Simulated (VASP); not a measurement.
# NiO: the relaxed cell at several levels, part 3 of 4

How close do the usual functionals, with and without dispersion, come to the cell of NiO? LASPH is on for some levels and off for others; the table marks which. The start is a cell from a database of measured crystal structures.

VASP 6.6.1, plane waves and PAW; the level of theory is named at each step.

Still holding for the runs below: The cell holds one magnetic atom, so no antiferromagnetic order fits into it. Experiment finds antiferromagnetic order in this phase (below 523 K, arxiv:1210.6675), so this ferromagnetic run describes another state.

So far. Step 3 (Relaxation with PBEsol): It ends at 8.644 Å³/atom, -4.8 % from the start, with 0.00 GPa left. The conventional cell has a = 4.105 Å. The largest moment is 0.76 μB. Step 4 (Relaxation with PBE): It ends at 9.138 Å³/atom, +0.7 % from the start, with 0.17 GPa left. The conventional cell has a = 4.181 Å. The largest moment is 1.02 μB.

## Step 5: Relaxation with r2SCAN

This step: r2SCAN, spin-polarised from a ferromagnetic start (one magnetic atom a cell); plane waves and PAW (Ni, O) (VASP 6.6.1).

r2SCAN adds the kinetic-energy density, costs more than a GGA and is run with LASPH.

Contents of INCAR:

```
SYSTEM = NiO
PREC = Accurate
ENCUT = 560
EDIFF = 1E-06
NELM = 100
ISMEAR = -1
SIGMA = 0.05
LREAL = .FALSE.
ALGO = Normal
METAGGA = R2SCAN
LASPH = .TRUE.
NBANDS = 15
ISPIN = 2
MAGMOM = 1 0
LMAXMIX = 4
LORBIT = 11
LWAVE = .FALSE.
LCHARG = .FALSE.
KPAR = 2
IBRION = 2
NSW = 60
ISIF = 3
EDIFFG = -0.01
```

Contents of POSCAR:

```
NiO
1.0
    0.0000000000      2.0859016414      2.0859016414
    2.0859016414      0.0000000000      2.0859016414
    2.0859016414      2.0859016414      0.0000000000
Ni O
1 1
Direct
    0.0000000000      0.0000000000      0.0000000000
    0.5000000000      0.5000000000      0.5000000000
```

Contents of KPOINTS:

```
Automatic mesh
0
Gamma
9 9 9
0 0 0
```

Potentials, in the order of the species: Ni and O (PBE family, release 64).

The run is started by

```console
mpirun -np 2 vasp_std
```

The program printed:

```text
[banner, memory and clock lines left out]
running    2 mpi-ranks, on    1 nodes
[...]
[... a notice as in an earlier step ...]

 LDA part: xc-table for (None), standard interpolation
 POSCAR, INCAR and KPOINTS ok, starting setup
[...]
entering main loop
       N       E                     dE             d eps       ncg     rms          rms(c)
DAV:   1     0.757213874089E+02    0.75721E+02   -0.81420E+03  2172   0.144E+03
DAV:   2    -0.199139027438E+02   -0.95635E+02   -0.83476E+02  2303   0.281E+02
DAV:   3    -0.248668660104E+02   -0.49530E+01   -0.47919E+01  2450   0.681E+01
DAV:   4    -0.249137912458E+02   -0.46925E-01   -0.46899E-01  2560   0.649E+00
[...]
DAV:  15    -0.201102986287E+02   -0.25612E-05   -0.21264E-06  2159   0.241E-02    0.438E-03
DAV:  16    -0.201102972642E+02    0.13646E-05   -0.11152E-06  1515   0.145E-02    0.276E-03
DAV:  17    -0.201102980732E+02   -0.80901E-06   -0.12466E-07  1225   0.122E-02
   1 F= -.20110298E+02 E0= -.20110294E+02  d E =-.201103E+02  mag=     2.0000
[...]
DAV:   7    -0.201108467165E+02   -0.22419E-05   -0.70906E-06  2693   0.450E-02    0.154E-02
DAV:   8    -0.201108458965E+02    0.82000E-06   -0.19746E-06  1627   0.270E-02
   2 F= -.20110846E+02 E0= -.20110844E+02  d E =-.547823E-03  mag=     2.0000
 trial-energy change:   -0.000548  1 .order   -0.000611   -0.006306    0.005084
 step:   0.5454(harm=  0.5536)  dis= 0.00000  next Energy=   -20.112007 (dE=-0.171E-02)
[...]
N       E                     dE             d eps       ncg     rms          rms(c)
DAV:   1    -0.201243888594E+02   -0.13542E-01   -0.16959E-01  2191   0.740E+00    0.844E-01
DAV:   2    -0.201129405136E+02    0.11448E-01   -0.22288E-02  2408   0.348E+00    0.510E-01
DAV:   3    -0.201122209416E+02    0.71957E-03   -0.12470E-03  2149   0.396E-01    0.341E-01
DAV:   4    -0.201120934219E+02    0.12752E-03   -0.88900E-05  2241   0.125E-01    0.110E-01
DAV:   5    -0.201119910339E+02    0.10239E-03   -0.42312E-05  2942   0.111E-01    0.269E-02
DAV:   6    -0.201119843961E+02    0.66378E-05   -0.13657E-05  2701   0.655E-02    0.108E-02
DAV:   7    -0.201119842295E+02    0.16665E-06   -0.11171E-06  1458   0.183E-02
   3 F= -.20111984E+02 E0= -.20111982E+02  d E =-.168616E-02  mag=     2.0000
[...]
reached required accuracy - stopping structural energy minimisation
```

It took 3.7 min on 2 MPI ranks of AMD EPYC 7R43, shared host; peak memory 0.26 GiB.

OUTCAR, selected parts (step 5):

```text
  Total       -0.0009240     -0.0009240     -0.0009240      0.0000000      0.0000000      0.0000000
  in kB       -0.0806166     -0.0806166     -0.0806166      0.0000000      0.0000000      0.0000000
  external PRESSURE =      -0.0806166 kB  Pullay stress =       0.0000000 kB

 POSITION                                       TOTAL-FORCE (eV/Angst)
 -----------------------------------------------------------------------------------
      0.00000      0.00000      0.00000         0.000000     -0.000000     -0.000000
      2.09400      2.09400      2.09400        -0.000000      0.000000      0.000000
 -----------------------------------------------------------------------------------
    total drift:                                0.000000     -0.000000     -0.000000

  FREE ENERGIE OF THE ION-ELECTRON SYSTEM (eV)
  ---------------------------------------------------
  free  energy   TOTEN  =       -20.1119842295 eV

  energy  without entropy=      -20.1119791562  energy(sigma->0) =      -20.11198169

 magnetization (x)
# of ion       s       p       d       tot
------------------------------------------
    1        0.011   0.012   1.671   1.694
    2        0.028   0.247   0.000   0.275
--------------------------------------------------
tot          0.039   0.259   1.671   1.969

[... 2 parts as in an earlier step ...]

[... 2 further parts left out ...]
[key lines of the parts left out:]
E-fermi :   7.7806
```

The gap is read on the k-mesh alone, so it is an upper bound where the band edges lie off the mesh. Direct gaps are counted within one spin. The valence top and the conduction bottom belong to opposite spins.

Step by step:

| step | energy less that of the first step (eV) | largest force (eV/Å) | pressure (GPa) | volume (Å³) |
| --- | --- | --- | --- | --- |
| 1 | 0.0000 | 0.0000 | 2.61 | 18.15 |
| 2 | -0.0005 | 0.0000 | -2.06 | 18.54 |
| 3 | -0.0017 | 0.0000 | -0.01 | 18.36 |

| conventional cell, symmetrised | before | after | change |
| --- | --- | --- | --- |
| a (Å) | 4.172 | 4.188 | +0.4 % |
| b (Å) | 4.172 | 4.188 | +0.4 % |
| c (Å) | 4.172 | 4.188 | +0.4 % |
| volume (Å³/atom) | 9.08 | 9.18 | +1.2 % |

The relaxed structure:

```xyz
2
Lattice="0.0000 2.0940 2.0940 2.0940 0.0000 2.0940 2.0940 2.0940 0.0000" Properties=species:S:1:pos:R:3 pbc="T T T"
Ni    0.0000    0.0000    0.0000
O     2.0940    2.0940    2.0940
```

It ends at 9.182 Å³/atom, +1.2 % from the start, with -0.01 GPa left. The conventional cell has a = 4.188 Å. The largest moment is 1.69 μB.

## Step 6: Relaxation with PBE + D3(BJ)

This step: PBE with D3(BJ), spin-polarised from a ferromagnetic start (one magnetic atom a cell); plane waves and PAW (Ni, O) (VASP 6.6.1).

A dispersion term adds the long-range attraction that semilocal functionals lack. D3 with Becke-Johnson damping keeps a finite attraction at short range.

INCAR, as its differences from that of step 5:

```diff
@@ -9,4 +9,4 @@
 ALGO = Normal
-METAGGA = R2SCAN
-LASPH = .TRUE.
+GGA = PE
+IVDW = 12
 NBANDS = 15
```

POSCAR is that of step 5.

KPOINTS is that of step 5.

The run is started by

```console
mpirun -np 2 vasp_std
```

The program printed:

```text
[... set-up lines as in an earlier step ...]
 entering main loop
       N       E                     dE             d eps       ncg     rms          rms(c)
[... 15 cycles as in an earlier step ...]
   1 F= -.11917820E+02 E0= -.11910459E+02  d E =-.119178E+02  mag=     1.1480
[...]
N       E                     dE             d eps       ncg     rms          rms(c)
DAV:   1    -0.114303943162E+02   -0.45210E-01   -0.65901E-01  2219   0.135E+01    0.174E+00
DAV:   2    -0.113881107257E+02    0.42284E-01   -0.14830E-01  2254   0.869E+00    0.109E+00
DAV:   3    -0.113818896076E+02    0.62211E-02   -0.32054E-02  2578   0.449E+00    0.563E-01
DAV:   4    -0.113795648301E+02    0.23248E-02   -0.53765E-03  2953   0.147E+00    0.174E-01
DAV:   5    -0.113792156481E+02    0.34918E-03   -0.68993E-04  2810   0.299E-01    0.134E-01
DAV:   6    -0.113792220413E+02   -0.63932E-05   -0.48496E-05  2423   0.122E-01    0.668E-02
DAV:   7    -0.113792420834E+02   -0.20042E-04   -0.78037E-05  2510   0.146E-01    0.341E-02
[...]
2 F= -.11918261E+02 E0= -.11911402E+02  d E =-.440968E-03  mag=     1.0758
 trial-energy change:   -0.000441  1 .order   -0.000453   -0.004795    0.003889
 step:   0.5501(harm=  0.5521)  dis= 0.00000  next Energy=   -11.919137 (dE=-0.132E-02)
[...]
N       E                     dE             d eps       ncg     rms          rms(c)
DAV:   1    -0.113932384948E+02   -0.13994E-01   -0.13470E-01  2205   0.614E+00    0.781E-01
DAV:   2    -0.113848004569E+02    0.84380E-02   -0.31181E-02  2275   0.403E+00    0.495E-01
DAV:   3    -0.113834013738E+02    0.13991E-02   -0.66985E-03  2554   0.201E+00    0.254E-01
DAV:   4    -0.113829199426E+02    0.48143E-03   -0.11427E-03  2924   0.680E-01    0.838E-02
DAV:   5    -0.113828400592E+02    0.79883E-04   -0.14955E-04  2821   0.138E-01    0.577E-02
DAV:   6    -0.113828384952E+02    0.15639E-05   -0.85172E-06  2418   0.488E-02    0.263E-02
DAV:   7    -0.113828420453E+02   -0.35501E-05   -0.13002E-05  2445   0.556E-02    0.140E-02
DAV:   8    -0.113828436263E+02   -0.15810E-05   -0.50435E-06  2050   0.393E-02    0.387E-03
DAV:   9    -0.113828436345E+02   -0.81513E-08   -0.42269E-07  1127   0.987E-03
   3 F= -.11919115E+02 E0= -.11912097E+02  d E =-.129579E-02  mag=     1.1036
[...]
reached required accuracy - stopping structural energy minimisation
```

Elapsed: 56 s, on 2 MPI ranks; peak memory 0.26 GiB.

OUTCAR, selected parts (step 6):

```text
 Edisp (eV)   -0.53902

 Edisp (eV)   -0.53627

  Total      -0.00224    -0.00224    -0.00224     0.00000     0.00000    -0.00000
  in kB      -0.19988    -0.19988    -0.19988     0.00000     0.00000    -0.00000
  external pressure =       -0.20 kB  Pullay stress =        0.00 kB

 POSITION                                       TOTAL-FORCE (eV/Angst)
 -----------------------------------------------------------------------------------
     -0.00000      0.00000      0.00000        -0.000000     -0.000000     -0.000000
      2.07878      2.07878      2.07878         0.000000      0.000000      0.000000
 -----------------------------------------------------------------------------------
    total drift:                                0.000000     -0.000000     -0.000000

  FREE ENERGIE OF THE ION-ELECTRON SYSTEM (eV)
  ---------------------------------------------------
  free  energy   TOTEN  =       -11.9191153942 eV

  energy  without entropy=      -11.9050794819  energy(sigma->0) =      -11.91209744

 magnetization (x)
# of ion       s       p       d       tot
------------------------------------------
    1        0.010   0.012   0.914   0.935
    2        0.020   0.123   0.000   0.143
--------------------------------------------------
tot          0.030   0.135   0.914   1.078

[... 2 parts as in an earlier step ...]

[... 2 further parts left out ...]
[key lines of the parts left out:]
E-fermi :   8.1270
```

Spin moment in the PAW sphere by atom:

| atom | spin moment in the PAW sphere (μB) |
| --- | --- |
| Ni1 | 0.935 |
| O2 | 0.143 |

It ends at 8.983 Å³/atom, -1.0 % from the start, with -0.02 GPa left. The conventional cell has a = 4.158 Å. The largest moment is 0.94 μB. Against plain PBE, the dispersion term moves a by -0.6 %.

## Step 7: Relaxation with r2SCAN + rVV10

This step: r2SCAN with rVV10, spin-polarised from a ferromagnetic start (one magnetic atom a cell); plane waves and PAW (Ni, O) (VASP 6.6.1).

LUSE_VDW switches on a nonlocal correlation term for dispersion.

INCAR, as its differences from that of step 6:

```diff
@@ -9,4 +9,8 @@
 ALGO = Normal
-GGA = PE
-IVDW = 12
+METAGGA = R2SCAN
+LUSE_VDW = .TRUE.
+IVDW_NL = 2
+BPARAM = 11.95
+CPARAM = 0.0093
+LASPH = .TRUE.
 NBANDS = 15
```

POSCAR is that of step 6.

KPOINTS is that of step 6.

The run is started by

```console
mpirun -np 2 vasp_std
```

The program printed:

```text
[banner, memory and clock lines left out]
running    2 mpi-ranks, on    1 nodes
[...]
|                                                                             |
|               ----> ADVICE to this user running VASP <----                  |
|                                                                             |
|     You have switched on vdW-DFT.                                           |
|     This routine was written and supplied by Jiri Klimes. We recommend      |
|     that you carefully read and cite the following publications:            |
|       J. Klimes, D.R. Bowler, A. Michelides                                 |
|          J. Phys.: Cond Matt. 22 022201 (2010)                              |
|       J. Klimes, D.R. Bowler, A. Michelides                                 |
|          Phys. Rev. B. 83, 195131 (2011)                                    |
|     and references therein.                                                 |
|                                                                             |

[...]
DAV:   3    -0.197104973203E+02    0.90704E-04   -0.13513E-04  2156   0.133E-01    0.113E-01
Total rVV10 correction in eV:      0.4001749    17.2201045
Total rVV10 correction in eV:      0.4001749    17.2201045
DAV:   4    -0.197104892962E+02    0.80241E-05   -0.98179E-06  2297   0.416E-02    0.368E-02
Total rVV10 correction in eV:      0.4002067    17.2201045
Total rVV10 correction in eV:      0.4002067    17.2201045
DAV:   5    -0.197104770062E+02    0.12290E-04   -0.42738E-06  2518   0.368E-02    0.925E-03
Total rVV10 correction in eV:      0.4002183    17.2201045
Total rVV10 correction in eV:      0.4002183    17.2201045
DAV:   6    -0.197104746975E+02    0.23087E-05   -0.17704E-06  1751   0.227E-02    0.380E-03
Total rVV10 correction in eV:      0.4002202    17.2201045
Total rVV10 correction in eV:      0.4002202    17.2201045
DAV:   7    -0.197104750398E+02   -0.34227E-06   -0.19973E-07  1148   0.699E-03
Total rVV10 correction in eV:      0.4002270    17.2201045
Total rVV10 correction in eV:      0.4002270    17.2201045
Total rVV10 correction in eV:      0.4002248    17.2201045
Total rVV10 correction in eV:      0.4002248    17.2201045
   3 F= -.19710475E+02 E0= -.19710472E+02  d E =-.134817E-03  mag=     2.0000
[...]
reached required accuracy - stopping structural energy minimisation
```

Elapsed: 5.3 min, on 2 MPI ranks; peak memory 0.4 GiB; 11 min of CPU time.

OUTCAR, selected parts (step 7):

```text
  Total        0.0070121      0.0070121      0.0070121     -0.0000000      0.0000000      0.0000000
  in kB        0.6170091      0.6170091      0.6170091     -0.0000000      0.0000000      0.0000000
  external PRESSURE =       0.6170091 kB  Pullay stress =       0.0000000 kB

 POSITION                                       TOTAL-FORCE (eV/Angst)
 -----------------------------------------------------------------------------------
      0.00000      0.00000      0.00000         0.000000     -0.000000     -0.000000
      2.08808      2.08808      2.08808        -0.000000      0.000000      0.000000
 -----------------------------------------------------------------------------------
    total drift:                                0.000000     -0.000000     -0.000000

  FREE ENERGIE OF THE ION-ELECTRON SYSTEM (eV)
  ---------------------------------------------------
  free  energy   TOTEN  =       -19.7104750398 eV

  energy  without entropy=      -19.7104683937  energy(sigma->0) =      -19.71047172

 magnetization (x)
# of ion       s       p       d       tot
------------------------------------------
    1        0.011   0.012   1.670   1.693
    2        0.028   0.247   0.000   0.276
--------------------------------------------------
tot          0.040   0.259   1.670   1.969

[... 2 parts as in an earlier step ...]

[... 2 further parts left out ...]
[key lines of the parts left out:]
E-fermi :   7.8983
```

It ends at 9.104 Å³/atom, +0.3 % from the start, with 0.06 GPa left. The conventional cell has a = 4.176 Å. The largest moment is 1.69 μB. Against plain r2SCAN, the dispersion term moves a by -0.3 %.

## Step 8: Relaxation with SCAN

This step: SCAN, spin-polarised from a ferromagnetic start (one magnetic atom a cell); plane waves and PAW (Ni, O) (VASP 6.6.1).

SCAN adds the kinetic-energy density; it is numerically more delicate than r2SCAN.

INCAR, as its differences from that of step 7:

```diff
@@ -9,7 +9,3 @@
 ALGO = Normal
-METAGGA = R2SCAN
-LUSE_VDW = .TRUE.
-IVDW_NL = 2
-BPARAM = 11.95
-CPARAM = 0.0093
+METAGGA = SCAN
 LASPH = .TRUE.
```

POSCAR is that of step 7.

KPOINTS is that of step 7.

The run is started by

```console
mpirun -np 2 vasp_std
```

The program printed:

```text
[... set-up lines as in an earlier step ...]
 entering main loop
       N       E                     dE             d eps       ncg     rms          rms(c)
DAV:   1     0.712629910456E+02    0.71263E+02   -0.81309E+03  2172   0.144E+03
DAV:   2    -0.243466571396E+02   -0.95610E+02   -0.83399E+02  2303   0.280E+02
DAV:   3    -0.292829444940E+02   -0.49363E+01   -0.47733E+01  2450   0.679E+01
DAV:   4    -0.293283194290E+02   -0.45375E-01   -0.45350E-01  2552   0.638E+00
[...]
DAV:  16    -0.248522010906E+02   -0.10725E-04   -0.51303E-07  1429   0.134E-02    0.127E-03
DAV:  17    -0.248521982105E+02    0.28801E-05   -0.66894E-08  1358   0.355E-03    0.374E-04
DAV:  18    -0.248521979392E+02    0.27139E-06   -0.14933E-08  1337   0.138E-03
   1 F= -.24852198E+02 E0= -.24852197E+02  d E =-.248522E+02  mag=     2.0000
[...]
2 F= -.24852995E+02 E0= -.24852994E+02  d E =-.796637E-03  mag=     2.0000
[...]
3 F= -.24853319E+02 E0= -.24853319E+02  d E =-.112150E-02  mag=     2.0000
[...]
4 F= -.24853248E+02 E0= -.24853247E+02  d E =-.104991E-02  mag=     2.0000
[...]
reached required accuracy - stopping structural energy minimisation
```

It took 4.1 min on 2 MPI ranks; peak memory 0.27 GiB.

OUTCAR, selected parts (step 8):

```text
  Total        0.0029980      0.0029980      0.0029980      0.0000000      0.0000000     -0.0000000
  in kB        0.2628889      0.2628889      0.2628889      0.0000000      0.0000000     -0.0000000
  external PRESSURE =       0.2628889 kB  Pullay stress =       0.0000000 kB

 POSITION                                       TOTAL-FORCE (eV/Angst)
 -----------------------------------------------------------------------------------
      0.00000      0.00000      0.00000         0.000000     -0.000000      0.000000
      2.09047      2.09047      2.09047        -0.000000      0.000000     -0.000000
 -----------------------------------------------------------------------------------
    total drift:                                0.000000     -0.000000     -0.000000

  FREE ENERGIE OF THE ION-ELECTRON SYSTEM (eV)
  ---------------------------------------------------
  free  energy   TOTEN  =       -24.8532478449 eV

  energy  without entropy=      -24.8532467829  energy(sigma->0) =      -24.85324731

 magnetization (x)
# of ion       s       p       d       tot
------------------------------------------
    1        0.012   0.011   1.680   1.703
    2        0.028   0.234   0.000   0.262
--------------------------------------------------
tot          0.040   0.246   1.680   1.965

[... 2 parts as in an earlier step ...]

[... 2 further parts left out ...]
[key lines of the parts left out:]
E-fermi :   7.9232
```

It ends at 9.136 Å³/atom, +0.7 % from the start, with 0.03 GPa left. The conventional cell has a = 4.181 Å. The largest moment is 1.70 μB.

## Going back: LASPH was left off

The input of the cell relaxation in step 6 doesn't set LASPH, which is off by default. Inside the PAW spheres, exchange and correlation then miss part of what the density's non-spherical shape contributes. That usually matters most for d and f shells, such as those of Ni, and VASP doesn't warn of it.

The rerun turns LASPH on. Its thresholds are tighter too, and the first input is also run with tightened thresholds, to tell their effect from the setting's. Changes to INCAR:

```diff
-EDIFF = 1E-06
+EDIFF = 1E-08
-NELM = 100
+NELM = 300
-NSW = 60
+NSW = 200
-EDIFFG = -0.01
+EDIFFG = -0.0035
+LASPH = .TRUE.
```

Started by `mpirun -np 2 vasp_std`, it ends with:

```text
DAV:  10    -0.114796362920E+02    0.19182E-07   -0.59976E-09  1393   0.947E-04    0.180E-04
DAV:  11    -0.114796363030E+02   -0.11001E-07   -0.13930E-09  1190   0.468E-04    0.127E-04
DAV:  12    -0.114796363098E+02   -0.67932E-08   -0.41566E-10  1134   0.469E-04
   3 F= -.12008081E+02 E0= -.12003661E+02  d E =-.143443E-02  mag=     1.7459
 curvature:  -0.29 expect dE=-0.198E-07 dE for cont linesearch -0.198E-07
 trial: gam=-0.00365 g(F)=  0.659E-60 g(S)=  0.691E-07 ort = 0.189E-04 (trialstep = 0.913E+00)
 search vector abs. value=  0.101E-09
 reached required accuracy - stopping structural energy minimisation
```

The runs of the test:

| run | LASPH | volume (Å³/atom) | lattice constant a (Å) | largest atomic moment (μB) | wall time |
| --- | --- | --- | --- | --- | --- |
| first run | off | 8.983 | 4.158 | 0.935 | 56 s |
| tighter thresholds | off | 8.982 | 4.157 | 0.935 | 34 s |
| rerun | on | 9.175 | 4.187 | 1.437 | 41 s |

The first run was on 2 MPI ranks of AMD EPYC 7R43 (Zen 3), shared host. The new runs used another build of VASP 6.6.1, on 2 MPI ranks of AMD EPYC (Zen 3) in a virtual machine, shared host.

Other runs of this study shared this setting, and were rerun too:

| run | quantity | first | rerun | wall time, on various hosts |
| --- | --- | --- | --- | --- |
| PBEsol cell relaxation, with tighter thresholds too in the rerun | volume (Å³/atom) | 8.644 | 8.661 | 39 s (2 ranks) → 35 s (2 ranks) |
|  | lattice constant a (Å) | 4.105 | 4.107 |  |
| PBE cell relaxation, with tighter thresholds too in the rerun | volume (Å³/atom) | 9.138 | 9.355 | 50 s (2 ranks) → 48 s (2 ranks) |
|  | largest atomic moment (μB) | 1.023 | 1.464 |  |

The volume goes from 8.983 to 9.175 Å³/atom (+2.1 %), the lattice constant a goes from 4.158 to 4.187 Å (+0.7 %) and the largest atomic moment goes from 0.935 to 1.437 μB (+53.7 %). The rerun also ends with another magnetic moment than the first run. The new values replace the first ones. The other numbers above are still those of the first settings.

(Part 3 of 4 ends here.)

[Lines on the potential files, build, host, timing and source positions are cut from VASP's logs without a mark.]

[Logs are printed without paths, hosts, clocks, repeated set-up lines and the standing remarks that a program may print on its own settings, such as how far it seeks lower states.]

[Hosts, paths, dates, database ids (printed as entryN), source tags and the programs' standing remarks are cut or masked in the printed files.]

[In band tables of VASP the shares of atoms and orbitals are scaled to a sum of 1 inside the atoms' spheres.]
